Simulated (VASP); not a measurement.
# SiC (F-43m) in VASP: a series of runs, part 2 of 3

VASP 6.6.1.

## (3) G0W0 quasiparticle levels, PBE

POSCAR reads:

```
SiC
1.0
    0.0000000000      2.1790000000      2.1790000000
    2.1790000000      0.0000000000      2.1790000000
    2.1790000000      2.1790000000      0.0000000000
Si C
1 1
Direct
    0.0000000000      0.0000000000      0.0000000000
    0.2500000000      0.2500000000      0.2500000000
```

INCAR.step1 reads:

```
PREC     = Accurate       # precision mode
ENCUT    = 500            # plane-wave cutoff, eV
EDIFF    = 1E-8           # SCF threshold, eV
ISMEAR   = 0              # smearing method
SIGMA    = 0.01           # smearing width, eV
LREAL    = False          # projectors in reciprocal space
LASPH    = True           # aspherical terms in the spheres
NELM     = 80             # most SCF steps
ALGO     = Normal         # electronic algorithm
LWAVE    = True           # write WAVECAR
LCHARG   = False          # write CHGCAR
GGA      = PE             # functional
```

INCAR.step2 reads:

```
PREC     = Accurate       # precision mode
ENCUT    = 500            # plane-wave cutoff, eV
EDIFF    = 1E-8           # SCF threshold, eV
ISMEAR   = 0              # smearing method
SIGMA    = 0.01           # smearing width, eV
LREAL    = False          # projectors in reciprocal space
LASPH    = True           # aspherical terms in the spheres
NELM     = 1              # most SCF steps
ALGO     = Exact          # electronic algorithm
LWAVE    = True           # write WAVECAR
LCHARG   = False          # write CHGCAR
GGA      = PE             # functional
NBANDS   = 1622           # bands
LOPTICS  = True           # frequency-dependent dielectric function
ISTART   = 1
```

INCAR.step3 reads:

```
PREC     = Accurate       # precision mode
ENCUT    = 500            # plane-wave cutoff, eV
EDIFF    = 1E-8           # SCF threshold, eV
ISMEAR   = 0              # smearing method
SIGMA    = 0.01           # smearing width, eV
LREAL    = False          # projectors in reciprocal space
LASPH    = True           # aspherical terms in the spheres
ALGO     = EVGW0          # electronic algorithm
LWAVE    = False          # write WAVECAR
LCHARG   = False          # write CHGCAR
GGA      = PE             # functional
NELMGW   = 1            
NBANDS   = 1622           # bands
ENCUTGW  = 200            # cutoff of the response function
NOMEGA   = 48             # frequency points
PRECFOCK = Fast         
ISTART   = 1            
NBANDSGW = 12
```

KPOINTS reads:

```
regular mesh
0
Gamma
  2 2 2
```

Potentials or basis: VASP PAW PBE potentials, release 64 (Si_GW, C_GW).

Command:

```
cat potpaw_PBE.64/Si_GW/POTCAR potpaw_PBE.64/C_GW/POTCAR > POTCAR
cp INCAR.step1 INCAR
mpirun -np 1 vasp_std > vasp.out
cp INCAR.step2 INCAR
mpirun -np 1 vasp_std > vasp.out
cp INCAR.step3 INCAR
mpirun -np 1 vasp_std > vasp.out
```

OUTCAR:

```text
PREC = Accurate
   ENCUT = 500
   EDIFF = 1E-8
   ISMEAR = 0
   LREAL = False
   LASPH = True
   GGA = PE
   NELMGW = 1
   ENCUTGW = 200
   PRECFOCK = Fast
   ISTART = 1

 ion  position               nearest neighbor table
   1  0.000  0.000  0.000-   2 1.89   2 1.89   2 1.89   2 1.89
   2  0.250  0.250  0.250-   1 1.89   1 1.89   1 1.89   1 1.89

  LATTYP: Found a face centered cubic cell.
 ALAT       =     4.3580000000

  Lattice vectors:

 A1 = (   0.0000000000,   2.1790000000,   2.1790000000)
 A2 = (   2.1790000000,   0.0000000000,   2.1790000000)
 A3 = (   2.1790000000,   2.1790000000,   0.0000000000)

Analysis of symmetry for initial positions (statically):
=====================================================================
 Subroutine PRICEL returns:
 Original cell was already a primitive cell.

 Routine SETGRP: Setting up the symmetry group for a
 face centered cubic supercell.

 Subroutine GETGRP returns: Found 24 space group operations
 (whereof 24 operations were pure point group operations)
 out of a pool of 48 trial point group operations.

The static configuration has the point symmetry T_d .

Analysis of symmetry for dynamics (positions and initial velocities):
=====================================================================
 Subroutine PRICEL returns:
 Original cell was already a primitive cell.

 Routine SETGRP: Setting up the symmetry group for a
[... 98 lines left out ...]
   EFERMI =   0.00;   METHOD = LEGACY
   ISMEAR =     0;   SIGMA  =   0.01  broadening in eV -4-tet -1-fermi 0-gaus
   EFERMI_NEDOS =   21; number of points for ismear=-14 and -15
   IALGO  =     38    algorithm
   IMIX   =      4    mixing-type and parameters
     AMIX     =   0.40;   BMIX     =  1.00
     AMIX_MAG =   1.60;   BMIX_MAG =  1.00
  volume/ion in A,a.u.               =      10.35        69.82
  Fermi-wavevector in a.u.,A,eV,Ry     =   1.192626  2.253736 19.352338  1.422357
  Thomas-Fermi vector in A             =   2.328660
   LORBIT       =      0    0 simple, 1 ext, 2 COOP (PROOUT), +10 PAW based schemes
   GGA     = PE    functional components
   LHFCALC =     T    Hartree Fock is set to
   PRECFOCK=fast      Normal, Fast or Accurate (Low or Medium for compatibility)
   ENCUT4O =  -1.0   cutoff for four orbital integrals eV
   NKREDX  =     1    reduce k-point grid by
   NKREDY  =     1    reduce k-point grid by
   NKREDZ  =     1    reduce k-point grid by
   AEXX    =    1.0000 exact exchange contribution
   HFSCREEN=    0.0000 screening length (either q_TF or 0.3 A-1)
   HFSCREENC=   0.0000 screening length for correlation (either q_TF or 0.3 A-1)
   ENCUTFOCK=  -1.0 apply spherical cutoff to Coloumb kernel
   IVDW    =     0    specifies the selected vdW correction
   LEPSILON=     F    determine dielectric tensor
   LRPA    =     F    only Hartree local field effects (RPA)
   LRPAFORCE           =     F    calculate RPA forces
   ENCUTGW             = 200.0    cutoff for response function in eV
   ENCUTGWSOFT         = 160.0    soft cutoff for Coulomb kernel in GW response function in eV
   ENCUTLF             =  -1.0    cutoff for local field effects
   NELMGW              =     1    number of iterations in solving QP/BSE equation
   NELMHF              =     1    number of iterations in the inner HF iteration
   NKREDLFX            =     1    NKREDLFY  =   1   NKREDLFZ  =   1
 non-spin polarized calculation
 Gauss-broadening in eV      SIGMA  =   0.01
  energy-cutoff  :      500.00
  volume of cell :       20.69
 maximum number of plane-waves:       544
 NGX is ok and might be reduce to    24
  NGX = 14; NGY = 14; NGZ = 14
   NGX = 11   NGY = 11   NGZ = 11
 maximum number of plane-waves:       138

 QP shifts <psi_nk| G(iteration)W_0 |psi_nk>: iteration 1
 for sc-GW calculations column KS-energies equals QP-energies in previous step
 and V_xc(KS)=  KS-energies - (<T + V_ion + V_H > + <T+V_H+V_ion>^1  + <V_x>^1)

 k-point   1 :       0.0000    0.0000    0.0000
  band No.  KS-energies  QP-energies   sigma(KS)   V_xc(KS)     V^pw_x(r,r')   Z            occupation Imag(sigma)

      1      -7.3380      -8.7659     -14.7014     -12.6184     -21.3543       0.6855       2.0000       0.9770
      2       8.3135       7.4783     -15.8995     -14.8289     -18.8161       0.7801       2.0000       0.1291
      3       8.3135       7.4783     -15.8995     -14.8289     -18.8161       0.7801       2.0000       0.1291
      4       8.3135       7.4783     -15.8995     -14.8289     -18.8161       0.7801       2.0000       0.1291
      5      14.4716      14.6489     -12.8380     -13.0634      -6.3706       0.7870       0.0000      -0.1857
      6      15.1513      15.3721     -11.1586     -11.4411      -5.0772       0.7814       0.0000      -0.1253
      7      15.1513      15.3721     -11.1586     -11.4411      -5.0772       0.7814       0.0000      -0.1253
      8      15.1513      15.3721     -11.1586     -11.4411      -5.0772       0.7814       0.0000      -0.1253
      9      22.3472      22.6779     -10.9793     -11.3701      -4.3303       0.8461       0.0000      -0.1654
     10      22.3472      22.6779     -10.9793     -11.3701      -4.3303       0.8461       0.0000      -0.1654
     11      24.3769      24.1840      -9.7434      -9.5153      -2.5991       0.8458       0.0000      -0.6490
     12      25.1518      25.0448     -10.1621     -10.0281      -2.7489       0.7980       0.0000      -0.6932
[... 20 lines left out ...]
      1      -2.1456      -3.5921     -16.0022     -14.2374     -21.5509       0.8197       2.0000       1.0829
      2       0.2166      -0.9209     -13.8997     -12.4200     -18.0020       0.7687       2.0000       0.2213
      3       4.9554       3.9391     -14.7513     -13.4480     -18.0643       0.7798       2.0000       0.1309
      4       4.9554       3.9391     -14.7513     -13.4480     -18.0643       0.7798       2.0000       0.1309
      5       9.2508       9.0550     -10.5312     -10.2857      -5.0882       0.7978       0.0000      -0.0832
      6      12.2235      12.1755     -10.6810     -10.6224      -5.0161       0.8188       0.0000      -0.0943
      7      22.1307      22.4743     -12.3692     -12.8135      -4.7278       0.7735       0.0000      -0.5060
      8      22.1307      22.4743     -12.3692     -12.8135      -4.7278       0.7735       0.0000      -0.5060
      9      23.1815      23.7437     -13.4390     -14.1375      -6.0009       0.8049       0.0000      -0.4892
     10      27.8744      28.2079     -10.6685     -11.0979      -2.8467       0.7765       0.0000      -0.7796
     11      30.1164      30.6076     -12.1651     -12.7827      -4.6705       0.7953       0.0000      -0.4890
     12      30.1164      30.6076     -12.1651     -12.7827      -4.6705       0.7953       0.0000      -0.4890
```

Wall time 39 s (1 thread of Intel Xeon Platinum 8488C (Sapphire Rapids), shared host); peak memory 0.53 GiB.

Results:

```yaml
Quasiparticle_gap: 1.58 eV
Least_direct_quasiparticle_gap: 5.12 eV
Band_gap_of_the_starting_levels_on_the_mesh: 0.94 eV
Least_direct_gap_of_the_starting_levels_on_the_mesh: 4.30 eV
```

Caveat: the k points lie up to 1.25 Å⁻¹ apart, too coarse for converged energies, forces and pressures; screening cutoff and mesh are small and nothing is extrapolated, so the quasiparticle values aren't converged.

(Part 2 of 3 ends here.)

A closer look at the VASP input:

There is a warning in the output of the VASP run above:

```
Automatic setting of frequency mesh for GW failed. Frequency mesh
properly not suitable for determining QP energies. Consider
increasing number of kpoints.
```

The frequency grid, with NOMEGA = 48 and OMEGAMAX left to VASP, is too coarse for a Kohn–Sham gap of 0.94 eV. The warning speaks of k-points, but it appears when OMEGAMAX/NOMEGA is more than about half the Kohn–Sham gap, and a denser frequency grid ends it on the same k mesh.

So the calculation was run again with these lines in the INCAR, and nothing else changed:

```
NOMEGA = 96
OMEGAMAX = 30
```

The warning no longer appears. A third run, with NOMEGA = 192, tests whether that is enough.

|  | first run | second run | third run |
| --- | --- | --- | --- |
| quasiparticle gap (eV) | 1.58 | 1.54 | 1.57 |
| least direct quasiparticle gap (eV) | 5.12 | 5.07 | 5.10 |

Here the coarse grid did little harm: the three values of the gap lie within 0.04 eV, and those of the direct gap within 0.05 eV. That could only be known by checking. The k mesh, the bands and the response cutoff are unchanged, so this says nothing about their convergence.

All runs used VASP 6.6.1, the later ones in a build with local bug fixes that don't change this comparison. The second took 32 s on one core of an Intel Xeon 6975P-C, on a shared host.
